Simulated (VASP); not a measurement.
# Pm: magnetic orders, part 3 of 3

Aim: compare collinear orders of Pm. The start is a computed cell from the Materials Project.

VASP 6.6.1, plane waves and PAW; the level of theory is named at each step.

So far. Step 4 (Magnetic order, start order AFM 2, signs +-+-): The largest moment at the end is 4.52 μB, and the cell's total moment is 0.01 μB.

### 5. Magnetic order, start order ferri 3, signs +++-

Level of this step: PBE, spin-polarised, from moments of both signs; plane waves and PAW (Pm) (VASP).

Contents of INCAR:

```
SYSTEM = Pm
PREC = Accurate
ENCUT = 410
EDIFF = 1E-06
NELM = 150
ISMEAR = 1
SIGMA = 0.05
LREAL = .FALSE.
ALGO = Normal
GGA = PE
NBANDS = 48
ISPIN = 2
MAGMOM = 4 4 4 -4
LASPH = .TRUE.
LMAXMIX = 6
AMIX = 0.2
BMIX = 1E-04
AMIX_MAG = 0.8
BMIX_MAG = 1E-04
LORBIT = 11
LWAVE = .FALSE.
LCHARG = .FALSE.
```

Contents of POSCAR:

```
Pm
1.0
    3.6761810624      0.0000000000      0.0000000000
   -1.8380905312      3.1836661890      0.0000000000
    0.0000000000      0.0000000000     11.7991114600
Pm
4
Direct
    0.6666666667      0.3333333333      0.7500000000
    0.0000000000      0.0000000000      0.5000000000
    0.3333333333      0.6666666667      0.2500000000
    0.0000000000      0.0000000000      0.0000000000
```

Contents of KPOINTS:

```
Automatic mesh
0
Gamma
6 6 2
0 0 0
```

PAW data sets: Pm (PBE family, release 64).

Launch:

```bash
mpirun -np 1 vasp_std
```

The log of the run:

```text
[... set-up lines as in an earlier step ...]
 entering main loop
       N       E                     dE             d eps       ncg     rms          rms(c)
DAV:   1     0.708825548646E+03    0.70883E+03   -0.19653E+04  2688   0.163E+03
DAV:   2     0.119618966870E+03   -0.58921E+03   -0.55938E+03  3296   0.347E+02
DAV:   3    -0.855624709486E+01   -0.12818E+03   -0.11891E+03  3648   0.182E+02
DAV:   4    -0.238421419920E+02   -0.15286E+02   -0.13668E+02  5024   0.709E+01
[...]
DAV:   8    -0.708141470631E+02   -0.39963E+02   -0.15024E+02  4600   0.658E+01    0.109E+02
DAV:   9    -0.577549167562E+02    0.13059E+02   -0.16171E+02  4992   0.984E+01    0.817E+01
DAV:  10    -0.334183984811E+02    0.24337E+02   -0.89295E+01  4864   0.536E+01    0.646E+01
[... 130 further cycles ...]
DAV: 141    -0.308176947178E+02   -0.84398E-02   -0.18099E-02  4792   0.129E+00    0.263E+00
DAV: 142    -0.307897013475E+02    0.27993E-01   -0.54469E-02  4608   0.177E+00    0.637E+00
DAV: 143    -0.308070320223E+02   -0.17331E-01   -0.17750E-02  4136   0.113E+00    0.478E+00
DAV: 144    -0.308156177297E+02   -0.85857E-02   -0.10839E-02  4792   0.739E-01    0.321E+00
[...]
DAV: 148    -0.308348694638E+02    0.10589E-02   -0.35049E-03  4632   0.428E-01    0.178E+00
DAV: 149    -0.308414051844E+02   -0.65357E-02   -0.17248E-02  3800   0.801E-01    0.293E+00
DAV: 150    -0.308474494920E+02   -0.60443E-02   -0.31466E-03  4216   0.400E-01
 -----------------------------------------------------------------------------
|                                                                             |
|           W    W    AA    RRRRR   N    N  II  N    N   GGGG   !!!           |
|           W    W   A  A   R    R  NN   N  II  NN   N  G    G  !!!           |
|           W    W  A    A  R    R  N N  N  II  N N  N  G       !!!           |
|           W WW W  AAAAAA  RRRRR   N  N N  II  N  N N  G  GGG   !            |
|           WW  WW  A    A  R   R   N   NN  II  N   NN  G    G                |
|           W    W  A    A  R    R  N    N  II  N    N   GGGG   !!!           |
|                                                                             |
|     The electronic self-consistency was not achieved in the given           |
|     number of steps (NELM). The forces and other quantities evaluated       |
|     might not be reliable so examine the results carefully. If you find     |
|     spurious results, we suggest increasing NELM, if you were close to      |
|     convergence or switching to a different ALGO or adjusting the           |
|     density mixing parameters otherwise.                                    |
|                                                                             |
 -----------------------------------------------------------------------------

   1 F= -.30847449E+02 E0= -.30846897E+02  d E =-.165636E-02  mag=    10.4934
```

It took 14 min on 1 MPI rank of Intel Xeon 6975P-C (Granite Rapids), shared host; peak memory 0.31 GiB.

From OUTCAR (step 5):

```text
 spin component 1
 k-point     1 :       0.0000    0.0000    0.0000
  band No.  band energies     occupation
    ...
     30       5.4468      1.00000
     31       5.4476      1.00000
     32       5.4648      1.00000
     33       5.7824      1.01564
     34       5.7830      1.01618
     35       5.8807      0.33587
     36       5.9345     -0.03511
     37       5.9346     -0.03507
     38       6.0122     -0.00024
     39       6.0122     -0.00024
    ...

 k-point     2 :       0.1667    0.0000    0.0000
  band No.  band energies     occupation
    ...
     31       5.3701      1.00000
     32       5.3757      1.00000
     33       5.6969      1.00001
     34       5.7771      1.01173
     35       5.8295      0.99643
     36       5.9112      0.00790
     37       5.9430     -0.03005
     38       6.0187     -0.00012
     39       6.0309     -0.00003
     40       6.0509     -0.00000
    ...

  Total        1.6050267      1.6050267      1.3000138     -0.0000000      0.0000000      0.0000000
  in kB       18.6216913     18.6216913     15.0828985     -0.0000000      0.0000000      0.0000000
  external PRESSURE =      17.4420937 kB  Pullay stress =       0.0000000 kB

 POSITION                                       TOTAL-FORCE (eV/Angst)
 -----------------------------------------------------------------------------------
      1.83809      1.06122      8.84933        -0.000000      0.000000      0.163227
      0.00000      0.00000      5.89956        -0.000000      0.000000      0.000000
     -0.00000      2.12244      2.94978         0.000000      0.000000     -0.163227
      0.00000      0.00000      0.00000        -0.000000      0.000000      0.000000
 -----------------------------------------------------------------------------------
    total drift:                               -0.000000      0.000000     -0.000000

  FREE ENERGIE OF THE ION-ELECTRON SYSTEM (eV)
  ---------------------------------------------------
  free  energy   TOTEN  =       -30.8474494920 eV

  energy  without entropy=      -30.8457931349  energy(sigma->0) =      -30.84689737

 magnetization (x)
# of ion       s       p       d       f       tot
--------------------------------------------------
    1       -0.005   0.019   0.165   4.278   4.457
    2       -0.002   0.035   0.248   4.258   4.538
    3       -0.005   0.019   0.165   4.278   4.457
    4        0.004  -0.021  -0.196  -4.589  -4.801
--------------------------------------------------
tot         -0.007   0.052   0.381   8.225   8.651

[... 9 parts as in an earlier step ...]

[... 15 further parts left out ...]
[key lines of the parts left out:]
E-fermi :   5.8708
```

The electronic loop did not meet EDIFF within NELM cycles, so this run is left out of the comparison.

### 6. Magnetic order, start order ferri 4, signs ++-+

INCAR: that of step 5 with these lines changed.

```diff
@@ -12,3 +12,3 @@
 ISPIN = 2
-MAGMOM = 4 4 4 -4
+MAGMOM = 4 4 -4 4
 LASPH = .TRUE.
```

POSCAR is that of step 5.

KPOINTS is that of step 5.

Launch:

```bash
mpirun -np 1 vasp_std
```

The log of the run:

```text
[... set-up lines as in an earlier step ...]
 entering main loop
       N       E                     dE             d eps       ncg     rms          rms(c)
DAV:   1     0.707599198158E+03    0.70760E+03   -0.19654E+04  2688   0.163E+03
DAV:   2     0.119414320144E+03   -0.58818E+03   -0.55841E+03  3256   0.345E+02
DAV:   3    -0.917723125972E+01   -0.12859E+03   -0.11908E+03  3608   0.181E+02
DAV:   4    -0.238815816803E+02   -0.14704E+02   -0.13154E+02  4992   0.703E+01
[...]
DAV:  53    -0.306376265501E+02    0.13164E-05   -0.53878E-06  3360   0.143E-02    0.689E-02
DAV:  54    -0.306376295485E+02   -0.29984E-05   -0.28912E-06  2688   0.141E-02    0.495E-02
DAV:  55    -0.306376290832E+02    0.46526E-06   -0.44253E-06  2408   0.145E-02
   1 F= -.30637629E+02 E0= -.30636382E+02  d E =-.374129E-02  mag=    10.9963
```

Wall time 5 min (1 MPI rank); peak memory 0.3 GiB.

Parts of OUTCAR (step 6):

```text
  Total        0.3776619      0.3776619      1.2077711      0.0000000     -0.0000000      0.0000000
  in kB        4.3816736      4.3816736     14.0126893      0.0000000     -0.0000000      0.0000000
  external PRESSURE =       7.5920122 kB  Pullay stress =       0.0000000 kB

 POSITION                                       TOTAL-FORCE (eV/Angst)
 -----------------------------------------------------------------------------------
      1.83809      1.06122      8.84933        -0.000000      0.000000      0.000000
      0.00000      0.00000      5.89956         0.000000     -0.000000      0.124959
     -0.00000      2.12244      2.94978         0.000000     -0.000000      0.000000
      0.00000      0.00000      0.00000         0.000000     -0.000000     -0.124959
 -----------------------------------------------------------------------------------
    total drift:                               -0.000000      0.000000      0.000000

  FREE ENERGIE OF THE ION-ELECTRON SYSTEM (eV)
  ---------------------------------------------------
  free  energy   TOTEN  =       -30.6376290832 eV

  energy  without entropy=      -30.6338877921  energy(sigma->0) =      -30.63638199

 magnetization (x)
# of ion       s       p       d       f       tot
--------------------------------------------------
    1       -0.004   0.037   0.256   4.383   4.672
    2       -0.002   0.023   0.222   4.352   4.595
    3        0.005  -0.013  -0.160  -4.359  -4.526
    4       -0.002   0.023   0.222   4.352   4.595
--------------------------------------------------
tot         -0.003   0.071   0.540   8.729   9.336

[... 2 parts as in an earlier step ...]

[... 1 further part left out ...]
[key lines of the parts left out:]
E-fermi :   5.8379
```

Spin moment in the PAW sphere by atom:

| atom | spin moment in the PAW sphere (μB) |
| --- | --- |
| Pm1 | 4.67 |
| Pm2 | 4.59 |
| Pm3 | -4.53 |
| Pm4 | 4.59 |

The largest moment at the end is 4.67 μB, and the cell's total moment is 11.00 μB.

### 7. Side by side

Times are for 1 MPI rank of Intel Xeon 6975P-C (Granite Rapids), shared host. The runs compared:

```csv
no.,start order,energy at zero smearing (eV),"moment of the cell, from the last line of the log (μB)",time,memory (GiB)
1,fm,-30.45,21.32,9.3 min,0.3
2,afm 1,-30.41,0,8.3 min,0.3
3,afm 2,-30.21,0.009,11 min,0.31
4,ferri 4,-30.64,11.00,5 min,0.3
```

### 8. No spin polarisation

This step: PBE, no spin polarisation; plane waves and PAW (Pm) (VASP 6.6.1).

A run without spin shows what magnetism as such gains.

Contents of INCAR:

```
SYSTEM = Pm
PREC = Accurate
ENCUT = 410
EDIFF = 1E-06
NELM = 150
ISMEAR = 1
SIGMA = 0.05
LREAL = .FALSE.
ALGO = Normal
GGA = PE
NBANDS = 37
LASPH = .TRUE.
LORBIT = 11
LWAVE = .FALSE.
LCHARG = .FALSE.
AMIX = 0.2
BMIX = 1E-04
AMIX_MAG = 0.8
BMIX_MAG = 1E-04
```

POSCAR is that of step 6.

KPOINTS is that of step 6.

Launch:

```bash
mpirun -np 1 vasp_std
```

The log of the run:

```text
[... set-up lines as in an earlier step ...]
 entering main loop
       N       E                     dE             d eps       ncg     rms          rms(c)
DAV:   1     0.698212512794E+03    0.69821E+03   -0.20554E+04  1044   0.211E+03
DAV:   2     0.121666695658E+03   -0.57655E+03   -0.56615E+03  1372   0.463E+02
DAV:   3     0.187860736625E+01   -0.11979E+03   -0.11699E+03  1500   0.243E+02
DAV:   4    -0.181347780244E+02   -0.20013E+02   -0.19498E+02  1948   0.107E+02
[...]
DAV:   8    -0.300849387549E+02    0.11021E+03   -0.28377E+02  1420   0.122E+02    0.738E+01
DAV:   9    -0.243997257601E+02    0.56852E+01   -0.20908E+02  2008   0.455E+01    0.655E+01
DAV:  10    -0.282528583887E+02   -0.38531E+01   -0.53189E+01  2040   0.414E+01    0.551E+01
[... 130 further cycles ...]
DAV: 141    -0.182991351848E+02    0.30931E+00   -0.60747E+00  2040   0.144E+01    0.834E+00
DAV: 142    -0.185792576833E+02   -0.28012E+00   -0.80875E+00  2040   0.151E+01    0.974E+00
DAV: 143    -0.182623337712E+02    0.31692E+00   -0.60692E+00  2040   0.141E+01    0.787E+00
DAV: 144    -0.185630284835E+02   -0.30069E+00   -0.79793E+00  2040   0.151E+01    0.971E+00
[...]
DAV: 148    -0.185254558766E+02   -0.36411E+00   -0.77065E+00  2040   0.154E+01    0.127E+01
DAV: 149    -0.181187565677E+02    0.40670E+00   -0.61420E+00  2040   0.139E+01    0.470E+00
DAV: 150    -0.185456961250E+02   -0.42694E+00   -0.79892E+00  2040   0.155E+01
 [... a notice as in an earlier step ...]

   1 F= -.18545696E+02 E0= -.18543015E+02  d E =-.804236E-02
```

The job ended after 5.8 min (1 MPI rank; peak memory 0.22 GiB).

OUTCAR, selected parts (step 8):

```text
 k-point     1 :       0.0000    0.0000    0.0000
  band No.  band energies     occupation
    ...
     27       5.6951      2.00018
     28       5.6953      2.00019
     29       5.7161      2.00158
     30       5.8025      2.00579
     31       5.8469      0.94705
     32       5.9297     -0.03819
     33       5.9462     -0.01512
     34       5.9749     -0.00152
     35       5.9762     -0.00134
     36       6.0139     -0.00002
    ...

  Total        1.7994346      1.7994346    -15.8019152      0.0000000      0.0000000      0.0000000
  in kB       20.8772322     20.8772322   -183.3355084      0.0000000      0.0000000      0.0000000
  external PRESSURE =     -47.1936813 kB  Pullay stress =       0.0000000 kB

 POSITION                                       TOTAL-FORCE (eV/Angst)
 -----------------------------------------------------------------------------------
      1.83809      1.06122      8.84933        -0.000000     -0.000000     -0.000000
      0.00000      0.00000      5.89956        -0.000000      0.000000      0.000000
     -0.00000      2.12244      2.94978         0.000000      0.000000      0.000000
      0.00000      0.00000      0.00000        -0.000000      0.000000      0.000000
 -----------------------------------------------------------------------------------
    total drift:                               -0.000000      0.000000     -0.000000

  FREE ENERGIE OF THE ION-ELECTRON SYSTEM (eV)
  ---------------------------------------------------
  free  energy   TOTEN  =       -18.5456961250 eV

  energy  without entropy=      -18.5376537700  energy(sigma->0) =      -18.54301534

[... 8 parts as in an earlier step ...]

[... 11 further parts left out ...]
[key lines of the parts left out:]
E-fermi :   5.8453
```

The electronic loop did not meet EDIFF within NELM cycles, so this run is left out of the comparison.

### 9. Summary

This step: collinear magnetic orders, PBE; plane waves and PAW (VASP 6.6.1).

Derived from the runs above.

This step gave:

```yaml
mean_moment_in_the_lowest_run: 4.597 μB
nearest_neighbour_exchange: 9.687 meV
```

Orders, by row:

```
  order  signs  energy above the lowest (meV/magnetic atom)  total moment (μB)  mean moment on carriers (μB)  gap on the mesh (eV)  signs at the end, of the atoms given a moment
     fm   ++++                                        47.56              21.32                         4.628                     0                                           ++++
  afm 1   ++--                                        57.12                  0                         4.606                     0                                           ++--
  afm 2   +-+-                                        105.7              0.009                         4.503                     0                                           +-+-
ferri 4   ++-+                                            0                 11                         4.597                     0                                           ++-+
```

E = E0 - sum over pairs, each once, of J e_i.e_j with unit vectors; J > 0 favours parallel moments; fitted to the orders that kept their signs. Exchange, by row:

```
 pair  distance in the start cell (Å)  J (meV)
Pm-Pm                            3.63    9.687
```

### 10. Summary of results

- mean moment in the lowest run: 4.60 μB
- nearest-neighbour exchange: 9.69 meV

In words: The lowest run started as ferri 4 and holds 4.60 μB on average over the atoms that were given a moment; the next state, from fm, lies 47.6 meV a magnetic atom higher. It ends with the signs ++-+ and a net moment of 11.00 μB a cell: opposed moments that don't cancel. The fit leaves 31.39 meV a magnetic atom unexplained; farther shells are lumped into these constants. On this k mesh the moments and energy differences of a metal are not converged, and no denser mesh was tried, so the order found is tentative. Only these collinear orders were tried, and their comparison leaves spin-orbit coupling out.

### Mending the failed run

The single point in step 5 didn't reach self-consistency in the 150 steps that NELM allowed. Late in its longest cycle it stood at:

```text
DAV: 148    -0.308348694638E+02    0.10589E-02   -0.35049E-03  4632   0.428E-01    0.178E+00
DAV: 149    -0.308414051844E+02   -0.65357E-02   -0.17248E-02  3800   0.801E-01    0.293E+00
DAV: 150    -0.308474494920E+02   -0.60443E-02   -0.31466E-03  4216   0.400E-01
```

VASP says so:

```text
 -----------------------------------------------------------------------------
|                                                                             |
|           W    W    AA    RRRRR   N    N  II  N    N   GGGG   !!!           |
|           W    W   A  A   R    R  NN   N  II  NN   N  G    G  !!!           |
|           W    W  A    A  R    R  N N  N  II  N N  N  G       !!!           |
|           W WW W  AAAAAA  RRRRR   N  N N  II  N  N N  G  GGG   !            |
|           WW  WW  A    A  R   R   N   NN  II  N   NN  G    G                |
|           W    W  A    A  R    R  N    N  II  N    N   GGGG   !!!           |
|                                                                             |
|     The electronic self-consistency was not achieved in the given           |
|     number of steps (NELM). The forces and other quantities evaluated       |
|     might not be reliable so examine the results carefully. If you find     |
|     spurious results, we suggest increasing NELM, if you were close to      |
|     convergence or switching to a different ALGO or adjusting the           |
|     density mixing parameters otherwise.                                    |
|                                                                             |
 -----------------------------------------------------------------------------
```

The first run and the new tries:

| run | outcome | wall time |
| --- | --- | --- |
| first run | not converged after 150 cycles | 14 min |
| the same settings | not converged after 150 cycles | 12 min |
| more electronic steps | converged after 227 cycles | 18 min |

The first run was on 1 MPI rank of Intel Xeon 6975P-C (Granite Rapids), shared host. The new runs used another build of VASP 6.6.1, on 4 MPI ranks of AMD EPYC (Zen 3) in a virtual machine, shared host. The input that worked differs from the first in these lines:

```diff
-NELM = 150
+NELM = 400
+KPAR = 4
```

KPAR shares the k points among the ranks. Started by `mpirun -np 4 vasp_std`, it ends with:

```text
DAV: 225    -0.303438259313E+02    0.13986E-05   -0.10214E-06  1808   0.740E-03    0.137E-02
DAV: 226    -0.303438210259E+02    0.49054E-05   -0.86243E-07  1856   0.744E-03    0.101E-02
DAV: 227    -0.303438214008E+02   -0.37489E-06   -0.96282E-07  1776   0.730E-03
   1 F= -.30343821E+02 E0= -.30343377E+02  d E =-.133273E-02  mag=    10.7034
```

Among its results: energy -30.3434 eV; no gap; pressure -0.03 GPa; moment of the cell 10.703 μB. The atoms that started with a large moment end with +4.59, +4.66, +4.59 and -4.55 μB. A cycle that is hard to converge can have several self-consistent states close together, and this doesn't show that it found the lowest.

Other runs above failed in the same way:

| run | what worked | outcome | wall time, on various hosts |
| --- | --- | --- | --- |
| PBE single point (step 8) | direct minimisation of the orbitals in place of density mixing and more electronic steps | converged after 302 cycles; energy -17.8063 eV; no gap; pressure -5.08 GPa | 5.8 min (1 rank) → 12 min (4 ranks) |

[Lines on the potential files, build, host, timing and source positions are cut from VASP's logs without a mark.]

[Logs are printed without paths, hosts, clocks, repeated set-up lines and the standing remarks that a program may print on its own settings, such as how far it seeks lower states.]

[Hosts, paths, dates, database ids (printed as entryN), source tags and the programs' standing remarks are cut or masked in the printed files.]

[Runs that stopped without an error message from VASP are left out.]

[In band tables of VASP the shares of atoms and orbitals are scaled to a sum of 1 inside the atoms' spheres.]
